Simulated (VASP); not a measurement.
MgZn2O3:

```
CELL_PARAMETERS angstrom
3.05260 0.00000 0.00000
-1.52630 2.64363 0.00000
0.00000 0.00000 7.45204
ATOMIC_POSITIONS crystal
Mg 0.00000 0.00000 0.00000
Zn 0.33333 0.66667 0.66842
Zn 0.66667 0.33333 0.33158
O 0.33333 0.66667 0.16070
O 0.66667 0.33333 0.83930
O 0.00000 0.00000 0.50000
```

Base run:

- Program: VASP 6.6.1
- Functional: LDA
- Potentials or basis: VASP PAW LDA potentials, release 64 (Mg, Zn, O)
- Cutoff: 520 eV
- k mesh: 6 × 6 × 3
- Occupations: gaussian, width 0.01 eV
- Spin: no spin polarisation

Its results: band gap on the k mesh 1.67 eV, direct; pressure -13.5 GPa; largest force 0.118 eV/Å.

Problem. The run is repeated on the same cell with these changes: potentials or basis from VASP PAW LDA potentials, release 64 (Mg, Zn, O) to VASP PAW LDA potentials, release 64 (Mg_sv, Zn, O); cutoff from 520 eV to 600 eV; further incar settings from ALGO = Normal; EDIFF = 1e-07; NBANDS = 31 to ALGO = Normal; EDIFF = 1e-06; NBANDS = 35; valence electrons from 44 to 52. What comes out?

Solution. Band gap on the k mesh 1.67 eV, direct; pressure -13.0 GPa; largest force 0.187 eV/Å.

Caveats: the cutoff is under 1.25 times the usual one of these potentials, so pressure, stress and relaxed cells hold a basis-set (Pulay) error (some runs).


A closer look at the VASP input:

There is a fault in the input of one of the VASP runs behind these results (MgZn2O3, LDA, 6×6×3 mesh, Mg_sv). ENCUT = 600 eV leaves little margin over the default cutoff (ENMAX) of the Mg_sv potential. An incomplete basis shows most in the stress, where it acts as a false pressure (Pulay stress), and so also in a relaxed cell. The usual choice for stresses is about 1.3 times the largest ENMAX.

The run was repeated with this line in the INCAR, all else as before:

```
ENCUT = 650
```

|  | first run | second run |
| --- | --- | --- |
| pressure (GPa) | -12.96 | -13.11 |
| gap on the k mesh (eV) | 1.67 | 1.67 |
| largest force on an atom (eV/Å) | 0.187 | 0.184 |

Here the values hardly move, which could only be known by checking.

Both runs used VASP 6.6.1, the later one in a build with local bug fixes that don't change this comparison. The second took 48 s on one core of an Intel Xeon Platinum 8375C, on a shared host.

The runs were launched with `mpirun -np 1 vasp_std > vasp.out`.
